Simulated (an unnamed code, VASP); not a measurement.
# SnSeS in two plane-wave programs

One calculation is typed for both programs; each brings its own data sets. How far apart do they land? The cell is taken from a series of runs on this material, whose earlier steps may have relaxed, scaled, displaced or heated it; both programs get it as it stands.

Program: the unnamed code. Level of theory: plane waves, with VASP 6.6.1 beside it; PBEsol. Results are calculated unless marked as measured.

**1. The structure**

The cell holds 3 atoms: 1 Sn, 1 S and 1 Se. Cell: a = 3.911 Å, b = 3.911 Å, c = 30.000 Å, α = 90.0°, β = 90.0°, γ = 120.0°. Vacuum lies along c.

**2. VASP: zone-centre phonons, PBEsol**

Second derivatives magnify differences that forces hide, and they need a tight electronic threshold.

Lines of VASP's logs that name or quote its potential files are left out.

Contents of INCAR:

```
SYSTEM = SnSeS
PREC = Accurate
ENCUT = 500
EDIFF = 1E-08
NELM = 120
ISMEAR = 0
SIGMA = 0.01
LREAL = .FALSE.
ALGO = Normal
GGA = PS
NBANDS = 19
LORBIT = 11
LWAVE = .FALSE.
LCHARG = .FALSE.
ISIF = 2
LDIPOL = .TRUE.
IDIPOL = 3
DIPOL = 0.5 0.5 0.332
LVHAR = .TRUE.
IBRION = 8
LASPH = .TRUE.
GGA_COMPAT = .FALSE.
EFERMI = MIDGAP
NELMDL = -8
KPAR = 2
```

Contents of POSCAR:

```
SnSeS
1.0
    3.9107588276      0.0000000000      0.0000000000
   -1.9553794138      3.3868164928      0.0000000000
    0.0000000000      0.0000000000     30.0000000000
Sn S Se
1 1 1
Direct
    0.0000000000      0.0000000000      0.3339151691
    0.3333333333      0.6666666667      0.3801268982
    0.6666666667      0.3333333333      0.2826245997
```

Contents of KPOINTS:

```
Automatic mesh
0
Gamma
9 9 1
0 0 0
```

The projector-augmented-wave data sets are Sn_d, S and Se (PBE family, release 64).

Run with:

```bash
mpirun -np 2 vasp_std
```

Numbers of over 12 decimals in the logs are rounded to 6 here.

The log of the run:

```text
[banner, memory and clock lines left out]
running    2 mpi-ranks, on    1 nodes
 distrk:  each k-point on    1 cores,    2 groups
 distr:  one band on    1 cores,    1 groups

 POSCAR found type information on POSCAR SnS Se
 POSCAR found :  3 types and       3 ions
|                                                                             |
|               ----> ADVICE to this user running VASP <----                  |
|                                                                             |
|     You enforced a specific xc type in the INCAR file but a different       |
|     [... a line on the potential file left out ...]
|     I HOPE YOU KNOW WHAT YOU ARE DOING!                                     |
|                                                                             |

 LDA part: xc-table for (Slater+PW92), standard interpolation
 POSCAR, INCAR and KPOINTS ok, starting setup
 FFT: planning ... GRIDC
 FFT: planning ... GRID_SOFT
 FFT: planning ... GRID
 WAVECAR not read
 entering main loop
       N       E                     dE             d eps       ncg     rms          rms(c)
DAV:   1     0.176669881597E+03    0.17667E+03   -0.10047E+04   552   0.979E+02
DAV:   2     0.937329128803E+01   -0.16730E+03   -0.16328E+03   602   0.214E+02
DAV:   3    -0.131950963502E+02   -0.22568E+02   -0.22493E+02   582   0.898E+01
DAV:   4    -0.138112967083E+02   -0.61620E+00   -0.61534E+00   615   0.183E+01
DAV:   5    -0.138255371140E+02   -0.14240E-01   -0.14239E-01   664   0.286E+00
DAV:   6    -0.138259320843E+02   -0.39497E-03   -0.39497E-03   671   0.381E-01
DAV:   7    -0.138259378836E+02   -0.57993E-05   -0.57992E-05   670   0.456E-02
DAV:   8    -0.138259380152E+02   -0.13155E-06   -0.13146E-06   679   0.645E-03    0.599E+00
DAV:   9    -0.134351159181E+02    0.39082E+00   -0.90277E-01   708   0.977E+00    0.415E+00
DAV:  10    -0.134091755420E+02    0.25940E-01   -0.32630E-01   534   0.391E+00    0.827E-01
DAV:  11    -0.134029365065E+02    0.62390E-02   -0.56199E-02   536   0.205E+00    0.323E-01
DAV:  12    -0.134030637851E+02   -0.12728E-03   -0.51857E-03   517   0.441E-01    0.174E-01
DAV:  13    -0.134031706289E+02   -0.10684E-03   -0.74676E-04   631   0.198E-01    0.883E-02
DAV:  14    -0.134031877808E+02   -0.17152E-04   -0.97441E-05   626   0.563E-02    0.424E-02
[...]
DAV:  23    -0.134032947988E+02   -0.18731E-05   -0.25796E-08   482   0.708E-04    0.147E-04
DAV:  24    -0.134032954708E+02   -0.67197E-06   -0.62129E-09   513   0.316E-04    0.389E-04
DAV:  25    -0.134032958478E+02   -0.37696E-06   -0.31525E-09   497   0.251E-04    0.115E-04
DAV:  26    -0.134032960939E+02   -0.24612E-06   -0.10721E-09   471   0.137E-04    0.821E-05
DAV:  27    -0.134032962127E+02   -0.11884E-06   -0.70861E-11   500   0.103E-04    0.462E-05
DAV:  28    -0.134032962744E+02   -0.61697E-07    0.26778E-10   434   0.576E-05    0.234E-05
DAV:  29    -0.134032963106E+02   -0.36171E-07    0.42404E-10   488   0.460E-05    0.219E-05
DAV:  30    -0.134032963185E+02   -0.78962E-08    0.60492E-10   437   0.216E-05
   1 F= -.13403296E+02 E0= -.13403296E+02  d E =0.000000E+00
 Linear response reoptimize wavefunctions to high precision
DAV:   1    -0.134032963246E+02   -0.61336E-08    0.59710E-10   469   0.190E-05
DAV:   2    -0.134032963246E+02   -0.18190E-10    0.64022E-10   392   0.725E-06
 Linear response DOF=           6
 Linear response progress:
  Degree of freedom:   1/  6
       N       E                     dE             d eps       ncg     rms          rms(c)
RMM:   1    -0.209549075402E+00   -0.20955E+00    0.73857E-01  1842   0.131E+01
RMM:   2    -0.214822435501E+00   -0.52734E-02   -0.14766E-02  2826   0.907E-01    0.881E-02
RMM:   3    -0.214689613425E+00    0.13282E-03   -0.12777E-03  3082   0.249E-01    0.483E-02
RMM:   4    -0.214419832586E+00    0.26978E-03   -0.13761E-04  3128   0.844E-02    0.205E-02
RMM:   5    -0.214316345667E+00    0.10349E-03   -0.23621E-05  3153   0.337E-02    0.605E-03
RMM:   6    -0.214322789976E+00   -0.64443E-05   -0.31323E-06  3402   0.126E-02    0.250E-03
RMM:   7    -0.214332857664E+00   -0.10068E-04   -0.25968E-07  3351   0.481E-03    0.295E-04
[...]
RMM:   3    -0.232080023606E+00    0.19811E-01   -0.25512E-02   934   0.652E-01    0.243E-01
RMM:   4    -0.229070085573E+00    0.30099E-02   -0.28939E-03   926   0.250E-01    0.989E-02
RMM:   5    -0.227963838174E+00    0.11062E-02   -0.17831E-03   942   0.174E-01    0.608E-02
RMM:   6    -0.227918882155E+00    0.44956E-04   -0.15682E-04   960   0.566E-02    0.317E-02
RMM:   7    -0.227832279072E+00    0.86603E-04   -0.14013E-04   922   0.498E-02    0.636E-03
RMM:   8    -0.227855469387E+00   -0.23190E-04   -0.12986E-05   976   0.160E-02    0.541E-03
RMM:   9    -0.227912456383E+00   -0.56987E-04   -0.77940E-06   900   0.101E-02    0.286E-03
RMM:  10    -0.227932003860E+00   -0.19547E-04   -0.48655E-06   892   0.586E-03    0.110E-03
RMM:  11    -0.227946152415E+00   -0.14149E-04   -0.21637E-06   914   0.423E-03    0.512E-04
RMM:  12    -0.227950591737E+00   -0.44393E-05    0.11461E-06   885   0.281E-03    0.315E-04
RMM:  13    -0.227950592355E+00   -0.61821E-09   -0.76398E-07   938   0.132E-03    0.169E-04
RMM:  14    -0.227949584872E+00    0.10075E-05   -0.16876E-06   945   0.875E-04    0.994E-05
[...]
RMM:  13    -0.102566724235E+00    0.46158E-08   -0.56798E-08  3098   0.764E-06    0.649E-07
 first order change of Fermi-energy   0.49135E-04
 force on displaced ion       2 direction 1 :  -2.811  -0.001   0.000
 Linear response progress:
  Degree of freedom:   4/  6
       N       E                     dE             d eps       ncg     rms          rms(c)
RMM:   1    -0.151666056255E+00   -0.15167E+00   -0.85777E-02  1053   0.201E+00
RMM:   2    -0.129773551901E+00    0.21893E-01   -0.90662E-03   909   0.542E-01    0.207E-01
RMM:   3    -0.128441559635E+00    0.13320E-02   -0.30080E-03   839   0.224E-01    0.101E-01
RMM:   4    -0.128222134567E+00    0.21943E-03   -0.36021E-04   877   0.100E-01    0.364E-02
RMM:   5    -0.128310069466E+00   -0.87935E-04   -0.65699E-05   926   0.388E-02    0.146E-02
RMM:   6    -0.128427972995E+00   -0.11790E-03   -0.12870E-05   929   0.173E-02    0.616E-03
RMM:   7    -0.128518110316E+00   -0.90137E-04   -0.38049E-06   898   0.810E-03    0.226E-03
RMM:   8    -0.128568094793E+00   -0.49984E-04   -0.14909E-06   903   0.422E-03    0.117E-03
RMM:   9    -0.128602256650E+00   -0.34162E-04   -0.89110E-07   880   0.275E-03    0.554E-04
RMM:  10    -0.128622199047E+00   -0.19942E-04   -0.50736E-07   862   0.199E-03    0.322E-04
RMM:  11    -0.128625531538E+00   -0.33325E-05    0.10194E-06   943   0.101E-03    0.171E-04
RMM:  12    -0.128630173190E+00   -0.46417E-05    0.59677E-07   916   0.107E-03    0.868E-05
RMM:  13    -0.128629305527E+00    0.86766E-06   -0.49891E-09   958   0.435E-04    0.553E-05
RMM:  14    -0.128628876142E+00    0.42938E-06    0.36373E-07   892   0.384E-04    0.424E-05
RMM:  15    -0.128627825734E+00    0.10504E-05    0.11290E-06   933   0.182E-04    0.153E-05
RMM:  16    -0.128627127300E+00    0.69843E-06   -0.27357E-07   930   0.846E-05    0.152E-05
RMM:  17    -0.128626704249E+00    0.42305E-06   -0.94449E-08   900   0.615E-05    0.382E-06
RMM:  18    -0.128626615614E+00    0.88635E-07    0.38609E-08   933   0.269E-05    0.284E-06
RMM:  19    -0.128626572109E+00    0.43505E-07    0.24030E-08   903   0.187E-05    0.103E-06
RMM:  20    -0.128626597549E+00   -0.25439E-07    0.24180E-08   912   0.708E-06    0.645E-07
RMM:  21    -0.128626644464E+00   -0.46915E-07   -0.13084E-08   840   0.805E-06    0.422E-07
RMM:  22    -0.128626673094E+00   -0.28630E-07    0.62228E-09   826   0.533E-06    0.510E-07
RMM:  23    -0.128626736917E+00   -0.63823E-07   -0.15189E-09   838   0.561E-06    0.173E-07
RMM:  24    -0.128626748708E+00   -0.11791E-07   -0.10143E-09   639   0.446E-06    0.905E-08
 first order change of Fermi-energy  -0.64179E+00
 force on displaced ion       2 direction 3 :   0.000  -0.000  -8.785
 Linear response progress:
  Degree of freedom:   5/  6
       N       E                     dE             d eps       ncg     rms          rms(c)
RMM:   1    -0.793787509741E-01   -0.79379E-01    0.59652E-02  3615   0.139E+00
RMM:   2    -0.793330736483E-01    0.45677E-04   -0.22521E-03  2670   0.260E-01    0.876E-02
RMM:   3    -0.795164277392E-01   -0.18335E-03   -0.18988E-04  2984   0.802E-02    0.457E-02
RMM:   4    -0.797775756408E-01   -0.26115E-03   -0.67259E-05  3072   0.480E-02    0.725E-03
RMM:   5    -0.797844588327E-01   -0.68832E-05   -0.49003E-06  3196   0.133E-02    0.332E-03
RMM:   6    -0.797769956479E-01    0.74632E-05   -0.46632E-07  3235   0.387E-03    0.103E-03
RMM:   7    -0.797825597418E-01   -0.55641E-05   -0.92549E-08  3222   0.144E-03    0.321E-04
RMM:   8    -0.797838020969E-01   -0.12424E-05   -0.27013E-08  3297   0.487E-04    0.585E-05
RMM:   9    -0.797837866023E-01    0.15495E-07    0.10679E-07  3362   0.178E-04    0.189E-05
RMM:  10    -0.797837664982E-01    0.20104E-07    0.40068E-08  3397   0.617E-05    0.815E-06
RMM:  11    -0.797838057160E-01   -0.39218E-07   -0.24177E-08  3356   0.226E-05    0.458E-06
RMM:  12    -0.797838239190E-01   -0.18203E-07   -0.86590E-09  3268   0.108E-05    0.129E-06
RMM:  13    -0.797838261119E-01   -0.21929E-08    0.90315E-09  3131   0.437E-06    0.486E-07
 first order change of Fermi-energy  -0.15040E-03
 force on displaced ion       3 direction 1 :  -3.175   0.000  -0.000
 Linear response progress:
  Degree of freedom:   6/  6
       N       E                     dE             d eps       ncg     rms          rms(c)
RMM:   1    -0.124931427495E+00   -0.12493E+00   -0.14135E-02  1054   0.167E+00
RMM:   2    -0.107453203273E+00    0.17478E-01   -0.92639E-03   916   0.490E-01    0.147E-01
RMM:   3    -0.106007963771E+00    0.14452E-02   -0.24242E-03   826   0.204E-01    0.800E-02
RMM:   4    -0.105809228761E+00    0.19874E-03   -0.26811E-04   878   0.830E-02    0.368E-02
RMM:   5    -0.105848214642E+00   -0.38986E-04   -0.69037E-05   927   0.372E-02    0.250E-02
RMM:   6    -0.105994948516E+00   -0.14673E-03   -0.25149E-05   920   0.228E-02    0.486E-03
RMM:   7    -0.106048040591E+00   -0.53092E-04   -0.37543E-06   964   0.774E-03    0.309E-03
RMM:   8    -0.106128928786E+00   -0.80888E-04   -0.19656E-06   897   0.522E-03    0.114E-03
RMM:   9    -0.106142594872E+00   -0.13666E-04   -0.39234E-07   875   0.206E-03    0.737E-04
RMM:  10    -0.106176616581E+00   -0.34022E-04   -0.14667E-06   889   0.283E-03    0.342E-04
RMM:  11    -0.106180551691E+00   -0.39351E-05   -0.36989E-07   886   0.101E-03    0.218E-04
RMM:  12    -0.106185729461E+00   -0.51778E-05    0.89566E-07   912   0.130E-03    0.142E-04
RMM:  13    -0.106184923135E+00    0.80633E-06    0.43851E-07   899   0.641E-04    0.841E-05
RMM:  14    -0.106184687224E+00    0.23591E-06   -0.76608E-07   952   0.335E-04    0.602E-05
[...]
RMM:  18    -0.106182056408E+00    0.18691E-06    0.86928E-09   908   0.391E-05    0.380E-06
RMM:  19    -0.106181993000E+00    0.63409E-07   -0.55551E-10   955   0.196E-05    0.241E-06
RMM:  20    -0.106182021665E+00   -0.28665E-07   -0.15399E-08   860   0.124E-05    0.101E-06
RMM:  21    -0.106182063341E+00   -0.41676E-07   -0.87690E-09   889   0.638E-06    0.739E-07
RMM:  22    -0.106182129295E+00   -0.65954E-07   -0.34955E-09   858   0.576E-06    0.432E-07
RMM:  23    -0.106182175786E+00   -0.46491E-07   -0.58407E-09   871   0.441E-06    0.540E-07
RMM:  24    -0.106182198066E+00   -0.22280E-07   -0.10361E-09   735   0.350E-06    0.245E-07
RMM:  25    -0.106182204344E+00   -0.62782E-08    0.42862E-11   701   0.322E-06    0.116E-07
 first order change of Fermi-energy  -0.96682E+00
 force on displaced ion       3 direction 3 :  -0.000   0.000  -9.193
 Linear response finished
```

OUTCAR, selected parts (step 2):

```text
ion  position               nearest neighbor table
   1  0.000  0.000  0.334-   2 2.65   2 2.65   2 2.65   3 2.73   3 2.73   3 2.73
   2  0.333  0.667  0.380-   1 2.65   1 2.65   1 2.65
   3  0.667  0.333  0.283-   1 2.73   1 2.73   1 2.73

  LATTYP: Found a hexagonal cell.
 ALAT       =     3.9107588276
 C/A-ratio  =     7.6711455046

 Subroutine GETGRP returns: Found  6 space group operations
 (whereof  6 operations were pure point group operations)

The static configuration has the point symmetry C_3v.

 Found     12 irreducible k-points:

   k-points           NKPTS =     12   k-points in BZ     NKDIM =     12   number of bands    NBANDS=     19

   dimension x,y,z NGX =    30 NGY =   30 NGZ =  224
   dimension x,y,z NGXF=    60 NGYF=   60 NGZF=  448

   ENCUT  =  500.0 eV  36.75 Ry    6.06 a.u.   7.13  7.13 54.70*2*pi/ulx,y,z

   NELECT =      26.0000    total number of electrons

 k-points in reciprocal lattice and weights: Automatic mesh
   0.00000000  0.00000000  0.00000000       0.012
   0.11111111 -0.00000000  0.00000000       0.074
   0.22222222  0.00000000  0.00000000       0.074
   0.33333333  0.00000000  0.00000000       0.074
   0.44444444  0.00000000  0.00000000       0.074
   0.11111111  0.11111111  0.00000000       0.074
   0.22222222  0.11111111  0.00000000       0.148
   0.33333333  0.11111111  0.00000000       0.148
   0.44444444  0.11111111  0.00000000       0.074
   0.22222222  0.22222222  0.00000000       0.074
   0.33333333  0.22222222  0.00000000       0.148
   0.33333333  0.33333333  0.00000000       0.025

 dipolmoment           0.000000      0.000000      0.021326 electrons x Angstroem

 average (electrostatic) potential at core
       1-110.8451       2 -95.0236       3 -61.4848

  Total       -2.7507334     -2.7507334      0.0145577      0.0000000      0.0000000      0.0000000
  in kB      -11.0913684    -11.0913684      0.0586989      0.0000000      0.0000000      0.0000000
  external PRESSURE =      -7.3746793 kB  Pullay stress =       0.0000000 kB

  energy-cutoff  :      500.00
  volume of cell :      397.35
      direct lattice vectors                 reciprocal lattice vectors
     3.910758828  0.000000000  0.000000000     0.255704850  0.147631264  0.000000000
    -1.955379414  3.386816493  0.000000000     0.000000000  0.295262528  0.000000000
     0.000000000  0.000000000 30.000000000     0.000000000  0.000000000  0.033333333

 POSITION                                       TOTAL-FORCE (eV/Angst)
 -----------------------------------------------------------------------------------
      0.00000      0.00000     10.01746        -0.000000     -0.000000      0.007446
     -0.00000      2.25788     11.40381         0.000000      0.000000      0.007943
      1.95538      1.12894      8.47874         0.000000      0.000000     -0.015389
 -----------------------------------------------------------------------------------
    total drift:                                0.000000      0.000000      0.001190

 Eigenvectors and eigenvalues of the dynamical matrix
 ----------------------------------------------------

   1 f  =    9.020661 THz    56.678483 2PiTHz  300.896854 cm-1    37.306438 meV
             X         Y         Z           dx          dy          dz
      0.000000  0.000000 10.017455     0.000000   -0.000000   -0.437833
     -0.000000  2.257878 11.403807     0.000000   -0.000000    0.873996
      1.955379  1.128939  8.478738    -0.000000    0.000000    0.210794

   2 f  =    5.865365 THz    36.853175 2PiTHz  195.647516 cm-1    24.257189 meV
             X         Y         Z           dx          dy          dz
      0.000000  0.000000 10.017455     0.000000    0.000000    0.347093
     -0.000000  2.257878 11.403807     0.000000    0.000000    0.380603
      1.955379  1.128939  8.478738    -0.000000   -0.000000   -0.857128

   3 f  =    5.066362 THz    31.832892 2PiTHz  168.995648 cm-1    20.952780 meV
             X         Y         Z           dx          dy          dz
      0.000000  0.000000 10.017455    -0.000001    0.447457   -0.000000
     -0.000000  2.257878 11.403807     0.000002   -0.893981   -0.000000
      1.955379  1.128939  8.478738    -0.000000    0.024107   -0.000000

   4 f  =    5.066362 THz    31.832892 2PiTHz  168.995648 cm-1    20.952780 meV
             X         Y         Z           dx          dy          dz
      0.000000  0.000000 10.017455     0.447457    0.000001   -0.000000
     -0.000000  2.257878 11.403807    -0.893981   -0.000002    0.000000
      1.955379  1.128939  8.478738     0.024107    0.000000   -0.000000

   5 f  =    3.875052 THz    24.347669 2PiTHz  129.257815 cm-1    16.025919 meV
             X         Y         Z           dx          dy          dz
      0.000000  0.000000 10.017455     0.000002   -0.534810   -0.000000
     -0.000000  2.257878 11.403807     0.000001   -0.245885   -0.000000
      1.955379  1.128939  8.478738    -0.000003    0.808405   -0.000000

   6 f  =    3.875052 THz    24.347669 2PiTHz  129.257815 cm-1    16.025919 meV
             X         Y         Z           dx          dy          dz
      0.000000  0.000000 10.017455     0.534810    0.000002    0.000000
     -0.000000  2.257878 11.403807     0.245885    0.000001    0.000000
      1.955379  1.128939  8.478738    -0.808405   -0.000003    0.000000

   7 f/i=    0.012899 THz     0.081044 2PiTHz    0.430248 cm-1     0.053344 meV
             X         Y         Z           dx          dy          dz
      0.000000  0.000000 10.017455    -0.597838    0.395411   -0.000000
     -0.000000  2.257878 11.403807    -0.312459    0.206661   -0.000000
      1.955379  1.128939  8.478738    -0.490545    0.324447   -0.000000

   8 f/i=    0.012899 THz     0.081044 2PiTHz    0.430248 cm-1     0.053344 meV
             X         Y         Z           dx          dy          dz
      0.000000  0.000000 10.017455    -0.395411   -0.597838    0.000000
     -0.000000  2.257878 11.403807    -0.206661   -0.312459    0.000000
      1.955379  1.128939  8.478738    -0.324447   -0.490545    0.000000

   9 f/i=    1.405011 THz     8.827945 2PiTHz   46.866124 cm-1     5.810656 meV
             X         Y         Z           dx          dy          dz
      0.000000  0.000000 10.017455    -0.000000   -0.000000   -0.829355
     -0.000000  2.257878 11.403807    -0.000000   -0.000000   -0.302113
      1.955379  1.128939  8.478738    -0.000000   -0.000000   -0.469998

 ELASTIC MODULI CONTR FROM IONIC RELAXATION (kBar)
 Direction    XX          YY          ZZ          XY          YZ          ZX
 --------------------------------------------------------------------------------
 XX         -46.5935    -41.0427    -80.9047     -0.0000     -7.8388     -0.0000
 YY         -41.0427    -46.5935    -80.9047     -0.0000      7.8388     -0.0000
 ZZ         -80.9047    -80.9047   -150.5112     -0.0000      0.0000     -0.0000
 XY          -0.0000     -0.0000     -0.0000     -2.7754      0.0000     -9.8168
 YZ          -7.8388      7.8388      0.0000      0.0000    -49.7266      0.0000
 ZX          -0.0000     -0.0000     -0.0000     -9.8168      0.0000    -74.9641
 --------------------------------------------------------------------------------

 vacuum level on the upper side and lower side of the slab         2.105         1.814
```

The gap is read on the k-mesh alone, so it is an upper bound where the band edges lie off the mesh. Energies printed during the response cycles are not total energies of the cell. The PAW data sets were made with PBE, which is usual practice but a small mismatch for other functionals.

**Correction: the dipole correction in a response run**

The input of VASP's phonon run in step 2 combines linear response (IBRION = 8) with the dipole correction (LDIPOL). VASP doesn't warn of that, but in this version the combination can spoil the modes that move atoms along the normal. The modes show it: a free slab can be moved in any direction at no cost, so three of them must be zero, yet only two lie within 10 cm⁻¹ of zero.

The rerun leaves the dipole correction out. Changes to INCAR:

```diff
-LDIPOL = .TRUE.
-IDIPOL = 3
-DIPOL = 0.5 0.5 0.332
-LVHAR = .TRUE.
-KPAR = 2
+KPAR = 4
```

KPAR shares the k points among the ranks. Before and after:

| run | LDIPOL |
| --- | --- |
| first run | on |
| rerun | off |
| finite displacements | on |

The modes in cm⁻¹, with imaginary ones negative and each column sorted, so that a row need not be the same vibration throughout:

| no. | first run | rerun | finite displacements |
| --- | --- | --- | --- |
| 1 | -46.9 | -0.5 | -0.3 |
| 2 | -0.4 | -0.4 | -0.2 |
| 3 | -0.4 | -0.4 | -0.2 |
| 4 | 129.3 | 129.3 | 129.2 |
| 5 | 129.3 | 129.3 | 129.2 |
| 6 | 169.0 | 169.0 | 168.9 |
| 7 | 169.0 | 169.0 | 168.9 |
| 8 | 195.6 | 200.1 | 200.1 |
| 9 | 300.9 | 291.1 | 291.6 |

Finite displacements (IBRION = 6) are an independent check, and do work with the dipole correction. Row by row, the rerun and that check differ by at most 0.6 cm⁻¹. Differences are taken before rounding. The first run was on 2 MPI ranks of Intel Xeon 6975P-C (Granite Rapids), shared host. The new runs used another build of VASP 6.6.1, on 4 MPI ranks of AMD EPYC (Zen 4) in a virtual machine, shared host.

Row by row, the first run and the rerun differ most at no. 1 (-46.9 against -0.5 cm⁻¹) and no. 9 (300.9 against 291.1 cm⁻¹). These values supersede the first ones. Other numbers and conclusions above still rest on the first settings, and may be off too.

(Part 1 of 2 ends here.)

[Lines on the potential files, build, host, timing and source positions are cut from VASP's logs without a mark.]

[Logs are printed without paths, hosts, clocks, repeated set-up lines and the standing remarks that a program may print on its own settings, such as how far it seeks lower states.]

[Hosts, paths, dates, database ids (printed as entryN), source tags and the programs' standing remarks are cut or masked in the printed files.]

[VASP runs that did not converge can be left out without a line of their own.]
